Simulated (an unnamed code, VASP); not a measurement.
# VClO: VASP beside the unnamed code

One calculation is typed for both programs; each brings its own data sets and cutoff. How far apart do they land? The cell is taken from a series of VASP runs on this material, whose earlier steps may have relaxed, scaled or displaced it; both programs get it as it stands.

Calculated with the unnamed code; plane waves, with VASP 6.6.1 beside it; band structure at PBE, band structure at r2SCAN and band structure at r2SCAN, DFT+U.

In doubt: warnings of the run leave room for a lower electronic state, so energies may not be the lowest and differences between runs may mislead.

## (1) The structure

The structure is orthorhombic, space group Pmmn (No. 59). Conventional cell: a = 3.300 Å, b = 3.780 Å, c = 7.910 Å, α = 90.00°, β = 90.00°, γ = 90.00°. V has 4 O at 1.97 to 2.08 Å and 2 Cl at 2.36 Å nearest. Nearest to Cl lie 2 V at 2.36 Å. Nearest to O lie 4 V at 1.97 to 2.08 Å. Farther neighbours and most contacts between anions are not listed.

As a file:

```
V Cl O
1.0
     3.30000    0.00000    0.00000
     0.00000    3.78000    0.00000
     0.00000    0.00000    7.91000
V Cl O
2 2 2
Direct
  0.50000 0.00000 0.88520
  0.00000 0.50000 0.11480
  0.00000 0.00000 0.67210
  0.50000 0.50000 0.32790
  0.00000 0.00000 0.04580
  0.50000 0.50000 0.95420
```

## (2) VASP: band structure, PBE

With cell and atoms fixed, the geometry can't cause a difference; cores, projectors, grids and the points listed under the comparison can.

Lines of VASP's logs that name or quote its potential files are left out.

Contents of INCAR:

```
SYSTEM = VClO
PREC = Accurate
ENCUT = 460
EDIFF = 1E-06
NELM = 100
ISMEAR = 0
SIGMA = 0.03
LREAL = .FALSE.
ALGO = Normal
GGA = PE
NBANDS = 45
ISPIN = 2
MAGMOM = 2 -2 0 0 0 0
LMAXMIX = 4
LORBIT = 11
LWAVE = .FALSE.
LCHARG = .FALSE.
KPAR = 4
```

Contents of POSCAR:

```
VClO
1.0
    3.3000000000      0.0000000000      0.0000000000
    0.0000000000      3.7800000000      0.0000000000
    0.0000000000      0.0000000000      7.9100000000
V Cl O
2 2 2
Direct
    0.5000000000      0.0000000000      0.8852000000
    0.0000000000      0.5000000000      0.1148000000
    0.0000000000      0.0000000000      0.6721000000
    0.5000000000      0.5000000000      0.3279000000
    0.0000000000      0.0000000000      0.0458000000
    0.5000000000      0.5000000000      0.9542000000
```

Contents of KPOINTS:

```
Automatic mesh
0
Gamma
6 6 4
0 0 0
```

Contents of KPOINTS_OPT:

```
Line mode
8
Line-mode
Reciprocal
  0.00000000   0.00000000   0.00000000 GAMMA
  0.50000000   0.00000000   0.00000000 X

  0.50000000   0.00000000   0.00000000 X
  0.50000000   0.50000000   0.00000000 S

  0.50000000   0.50000000   0.00000000 S
  0.00000000   0.50000000   0.00000000 Y

  0.00000000   0.50000000   0.00000000 Y
  0.00000000   0.00000000   0.00000000 GAMMA

  0.00000000   0.00000000   0.00000000 GAMMA
  0.00000000   0.00000000   0.50000000 Z

  0.00000000   0.00000000   0.50000000 Z
  0.50000000   0.00000000   0.50000000 U

  0.50000000   0.00000000   0.50000000 U
  0.50000000   0.50000000   0.50000000 R

  0.50000000   0.50000000   0.50000000 R
  0.00000000   0.50000000   0.50000000 T

  0.00000000   0.50000000   0.50000000 T
  0.00000000   0.00000000   0.50000000 Z

  0.00000000   0.50000000   0.00000000 Y
  0.00000000   0.50000000   0.50000000 T

  0.50000000   0.00000000   0.50000000 U
  0.50000000   0.00000000   0.00000000 X

  0.50000000   0.50000000   0.00000000 S
  0.50000000   0.50000000   0.50000000 R
```

Potentials, in the order of the species: V_sv, Cl and O (PBE family, release 64).

Launch:

```sh
$ mpirun -np 4 vasp_std
```

Numbers of over 12 decimals in the logs are rounded to 6 here.

What it wrote:

```text
[banner, memory and clock lines left out]
running    4 mpi-ranks, on    1 nodes
 distrk:  each k-point on    1 cores,    4 groups
 distr:  one band on    1 cores,    1 groups

 POSCAR found type information on POSCAR V ClO
 POSCAR found :  3 types and       6 ions
 LDA part: xc-table for (Slater+PW92), standard interpolation
 POSCAR, INCAR and KPOINTS ok, starting setup
 FFT: planning ... GRIDC
 FFT: planning ... GRID_SOFT
 FFT: planning ... GRID
 WAVECAR not read
 entering main loop
       N       E                     dE             d eps       ncg     rms          rms(c)
DAV:   1     0.557676439691E+03    0.55768E+03   -0.26117E+04  9016   0.105E+03
DAV:   2    -0.119934972271E+02   -0.56967E+03   -0.54129E+03  9123   0.350E+02
DAV:   3    -0.498440549449E+02   -0.37851E+02   -0.37279E+02 10170   0.989E+01
DAV:   4    -0.503714891274E+02   -0.52743E+00   -0.52640E+00  9851   0.122E+01
DAV:   5    -0.503782947518E+02   -0.68056E-02   -0.68048E-02  9926   0.143E+00    0.319E+01
DAV:   6    -0.431223956240E+02    0.72559E+01   -0.34463E+01 10387   0.421E+01    0.136E+01
DAV:   7    -0.423898290169E+02    0.73257E+00   -0.81590E+00  9165   0.253E+01    0.124E+01
DAV:   8    -0.421974155390E+02    0.19241E+00   -0.90986E-01 10087   0.580E+00    0.403E+00
DAV:   9    -0.422071861994E+02   -0.97707E-02   -0.15099E-01 10616   0.273E+00    0.107E+00
DAV:  10    -0.422038330080E+02    0.33532E-02   -0.46088E-02  9540   0.149E+00    0.904E-01
DAV:  11    -0.422024385373E+02    0.13945E-02   -0.63542E-03 10205   0.432E-01    0.455E-01
DAV:  12    -0.422035367112E+02   -0.10982E-02   -0.97181E-03  9588   0.310E-01    0.353E-01
DAV:  13    -0.422045343837E+02   -0.99767E-03   -0.45970E-03  9340   0.257E-01    0.298E-01
DAV:  14    -0.422044591067E+02    0.75277E-04   -0.19547E-03 10677   0.196E-01    0.149E-01
DAV:  15    -0.422044370196E+02    0.22087E-04   -0.64943E-04 10106   0.121E-01    0.606E-02
DAV:  16    -0.422044588957E+02   -0.21876E-04   -0.46588E-05  9448   0.501E-02    0.142E-02
DAV:  17    -0.422044616631E+02   -0.27674E-05   -0.62649E-06  9699   0.169E-02    0.641E-03
DAV:  18    -0.422044625676E+02   -0.90449E-06   -0.14250E-06  6563   0.592E-03
   1 F= -.42204463E+02 E0= -.42202929E+02  d E =-.306807E-02  mag=    -0.0000
 Start KPOINTS_OPT (optional k-point list driver)
k-point batch [1-48\96]
       N       E                     dE             ncg
DAV:   1    -0.713854648292E+04   -0.53396E+05     9320
DAV:   2    -0.338256426305E+05   -0.26687E+05     9367
DAV:   3    -0.355025936958E+05   -0.16770E+04    10111
DAV:   4    -0.355256218723E+05   -0.23028E+02     9786
DAV:   5    -0.355259119076E+05   -0.29004E+00     9943
DAV:   6    -0.355259179233E+05   -0.60156E-02     9895
DAV:   7    -0.355259180747E+05   -0.15147E-03    10057
DAV:   8    -0.355259180786E+05   -0.38191E-05     8055
DAV:   9    -0.355259180790E+05   -0.39548E-06     5812
k-point batch [49-96\96]
       N       E                     dE             ncg
DAV:   1    -0.750272635019E+04   -0.78890E+05     9224
DAV:   2    -0.339655237462E+05   -0.26463E+05     9374
DAV:   3    -0.356189883030E+05   -0.16535E+04    10186
DAV:   4    -0.356414645520E+05   -0.22476E+02     9657
DAV:   5    -0.356417450821E+05   -0.28053E+00    10006
DAV:   6    -0.356417508485E+05   -0.57665E-02     9842
DAV:   7    -0.356417509920E+05   -0.14342E-03    10039
DAV:   8    -0.356417509955E+05   -0.35341E-05     7725
DAV:   9    -0.356417509959E+05   -0.40061E-06     5710
```

Parts of OUTCAR (step 2):

```text
ion  position               nearest neighbor table
   1  0.500  0.000  0.885-   6 1.97   6 1.97   5 2.08   5 2.08   3 2.36   3 2.36
   2  0.000  0.500  0.115-   5 1.97   5 1.97   6 2.08   6 2.08   4 2.36   4 2.36
   3  0.000  0.000  0.672-   1 2.36   1 2.36
   4  0.500  0.500  0.328-   2 2.36   2 2.36
   5  0.000  0.000  0.046-   2 1.97   2 1.97   1 2.08   1 2.08
   6  0.500  0.500  0.954-   1 1.97   1 1.97   2 2.08   2 2.08

  LATTYP: Found a simple orthorhombic cell.
 ALAT       =     3.3000000000
 B/A-ratio  =     1.1454545455
 C/A-ratio  =     2.3969696970

 Subroutine GETGRP returns: Found  8 space group operations
 (whereof  4 operations were pure point group operations)

The static configuration has the point symmetry C_2v.
 The point group associated with its full space group is D_2h.

 Found     48 irreducible k-points:

   k-points           NKPTS =     48   k-points in BZ     NKDIM =     48   number of bands    NBANDS=     45

   dimension x,y,z NGX =    24 NGY =   28 NGZ =   56
   dimension x,y,z NGXF=    48 NGYF=   56 NGZF=  112

   ENCUT  =  460.0 eV  33.81 Ry    5.81 a.u.   5.77  6.61 13.83*2*pi/ulx,y,z

   NELECT =      52.0000    total number of electrons

 k-points in reciprocal lattice and weights: Automatic mesh
   0.00000000  0.00000000  0.00000000       0.007
   0.16666667  0.00000000  0.00000000       0.014
   0.33333333  0.00000000  0.00000000       0.014
   0.50000000  0.00000000  0.00000000       0.007
   0.00000000  0.16666667  0.00000000       0.014
   0.16666667  0.16666667  0.00000000       0.028
   0.33333333  0.16666667  0.00000000       0.028
   0.50000000  0.16666667  0.00000000       0.014
   0.00000000  0.33333333  0.00000000       0.014
[...]
0.33333333  0.50000000  0.50000000       0.014
   0.50000000  0.50000000  0.50000000       0.007

 average (electrostatic) potential at core
       1 -76.4450       2 -76.4450       3 -91.6844       4 -91.6844       5 -71.9028
       6 -71.9028

 E-fermi :   4.6413

 spin component 1
 k-point     1 :       0.0000    0.0000    0.0000
  band No.  band energies     occupation
    ...
     22       1.3371      1.00000
     23       1.4014      1.00000
     24       1.7761      1.00000
     25       3.8360      1.00000
     26       3.9631      1.00000
     27       5.4785      0.00000
     28       5.9183      0.00000
     29       6.0711      0.00000
     30       6.6044      0.00000
     31       6.8129      0.00000
    ...

 k-point     2 :       0.1667    0.0000    0.0000
  band No.  band energies     occupation
    ...
     22       1.1193      1.00000
     23       1.3359      1.00000
     24       1.4114      1.00000
     25       3.9796      1.00000
     26       4.2781      1.00000
     27       5.3866      0.00000
     28       6.0619      0.00000
     29       6.1610      0.00000
     30       6.4623      0.00000
     31       6.7749      0.00000
    ...

 k-point     3 :       0.3333    0.0000    0.0000
  band No.  band energies     occupation
    ...
     22       0.9139      1.00000
     23       1.3480      1.00000
     24       1.5550      1.00000
     25       4.2313      1.00000
     26       4.4616      1.00000
     27       5.1631      0.00000
     28       6.0694      0.00000
     29       6.2837      0.00000
     30       6.5014      0.00000
     31       6.6180      0.00000
    ...

 k-point     4 :       0.5000    0.0000    0.0000
  band No.  band energies     occupation
    ...
     22       0.6913      1.00000
     23       1.5086      1.00000
     24       1.5972      1.00000
     25       4.3708      1.00000
     26       4.4251      1.00000
     27       5.0129      0.00000
     28       6.0928      0.00000
     29       6.4347      0.00000
     30       6.4716      0.00000
     31       6.6044      0.00000
    ...

 k-point     5 :       0.0000    0.1667    0.0000
  band No.  band energies     occupation
    ...
     22       1.0820      1.00000
     23       1.3847      1.00000
     24       1.5943      1.00000
     25       3.9643      1.00000
     26       4.1534      1.00000
     27       5.0141      0.00000
     28       5.9996      0.00000
     29       6.1160      0.00000
     30       6.4366      0.00000
     31       6.9215      0.00000
    ...

 k-point     6 :       0.1667    0.1667    0.0000
  band No.  band energies     occupation
    ...
     22       0.9092      1.00000
     23       1.2941      1.00000
     24       1.3674      1.00000
     25       4.1932      1.00000
     26       4.2906      1.00000
     27       4.9096      0.00000
     28       6.0187      0.00000
     29       6.3386      0.00000
     30       6.3776      0.00000
     31       6.6237      0.00000
    ...

  Total        1.8725286     -0.1080666      0.7250187      0.0000000      0.0000000      0.0000000
  in kB       30.4058266     -1.7547690     11.7727411      0.0000000      0.0000000      0.0000000
  external PRESSURE =      13.4745996 kB  Pullay stress =       0.0000000 kB

  energy-cutoff  :      460.00
  volume of cell :       98.67
      direct lattice vectors                 reciprocal lattice vectors
     3.300000000  0.000000000  0.000000000     0.303030303  0.000000000  0.000000000
     0.000000000  3.780000000  0.000000000     0.000000000  0.264550265  0.000000000
     0.000000000  0.000000000  7.910000000     0.000000000  0.000000000  0.126422250

 POSITION                                       TOTAL-FORCE (eV/Angst)
 -----------------------------------------------------------------------------------
      1.65000      0.00000      7.00193         0.000000      0.000000     -0.193790
      0.00000      1.89000      0.90807         0.000000      0.000000      0.193790
      0.00000      0.00000      5.31631         0.000000      0.000000      0.093673
      1.65000      1.89000      2.59369         0.000000      0.000000     -0.093673
      0.00000      0.00000      0.36228         0.000000      0.000000      0.309599
      1.65000      1.89000      7.54772         0.000000      0.000000     -0.309599
 -----------------------------------------------------------------------------------
    total drift:                                0.000000      0.000000      0.000000

  FREE ENERGIE OF THE ION-ELECTRON SYSTEM (eV)
  ---------------------------------------------------
  free  energy   TOTEN  =       -42.2044625676 eV

  energy  without entropy=      -42.2013945007  energy(sigma->0) =      -42.20292853

 total charge
# of ion       s       p       d       tot
------------------------------------------
    1        2.218   6.212   2.982  11.412
    2        2.218   6.212   2.982  11.412
    3        1.603   3.540   0.000   5.143
    4        1.603   3.540   0.000   5.143
    5        1.569   3.500   0.000   5.069
    6        1.569   3.500   0.000   5.069
--------------------------------------------------
tot         10.780  26.504   5.964  43.249

 magnetization (x)
# of ion       s       p       d       tot
------------------------------------------
    1        0.016   0.015   1.790   1.820
    2       -0.016  -0.015  -1.790  -1.820
    3       -0.001  -0.023   0.000  -0.023
    4        0.001   0.023   0.000   0.023
    5        0.001   0.038   0.000   0.039
    6       -0.001  -0.038   0.000  -0.039
--------------------------------------------------
tot          0.000   0.000   0.000   0.000

[... 1 further part left out ...]
```

The magnetic state follows from one typed start and may not be the lowest. The k-mesh is coarse for a metal. LASPH is off, so gradient terms of the non-spherical density inside the spheres are left out; for open d or f shells this can shift gaps and moments. Oxides and halides of V are often magnetic insulators, and a metal at this level, without U or exact exchange, may be an artefact.

## Going back: LASPH was left off

The input of VASP's band run in step 2 doesn't set LASPH, which is off by default. Inside the PAW spheres, exchange and correlation then miss part of what the density's non-spherical shape contributes. That usually matters most for d and f shells, such as those of V, and VASP doesn't warn of it.

The rerun turns LASPH on. Its thresholds are tighter too, and the first input is also run with tightened thresholds, to tell their effect from the setting's. Changes to INCAR:

```diff
-EDIFF = 1E-06
+EDIFF = 1E-08
-NELM = 100
+NELM = 300
+LASPH = .TRUE.
```

Started by `mpirun -np 4 vasp_std`, it ends with:

```text
DAV:  19    -0.422966499038E+02   -0.11219E-06   -0.77300E-08  9030   0.136E-03    0.798E-04
DAV:  20    -0.422966499382E+02   -0.34443E-07   -0.16467E-08  8098   0.644E-04    0.246E-04
DAV:  21    -0.422966499444E+02   -0.61982E-08   -0.37692E-09  6612   0.305E-04
   1 F= -.42296650E+02 E0= -.42295704E+02  d E =-.189180E-02  mag=    -0.0000
```

The runs side by side:

| run | LASPH | pressure (GPa) | largest atomic moment (μB) | largest force (eV/Å) |
| --- | --- | --- | --- | --- |
| first run | off | 1.35 | 1.820 | 0.310 |
| tighter thresholds | off | 1.35 | 1.820 | 0.310 |
| rerun | on | 1.42 | 1.812 | 0.273 |

The first run was on 4 MPI ranks of AMD EPYC 7R43 (Zen 3), shared host. The new runs used another build of VASP 6.6.1, on 4 MPI ranks of AMD EPYC (Zen 3) in a virtual machine, shared host.

The largest force goes from 0.310 to 0.273 eV/Å (-11.7 %). Single force components change by up to 0.036 eV/Å. These values supersede the first ones. Other numbers and conclusions above still rest on the first settings, and may be off too.

(Continued in part 2 of 3.)

[Lines on the potential files, build, host, timing and source positions are cut from VASP's logs without a mark.]

[Logs are printed without paths, hosts, clocks, repeated set-up lines and the standing remarks that a program may print on its own settings, such as how far it seeks lower states.]

[Hosts, paths, dates, database ids (printed as entryN), source tags and the programs' standing remarks are cut or masked in the printed files.]
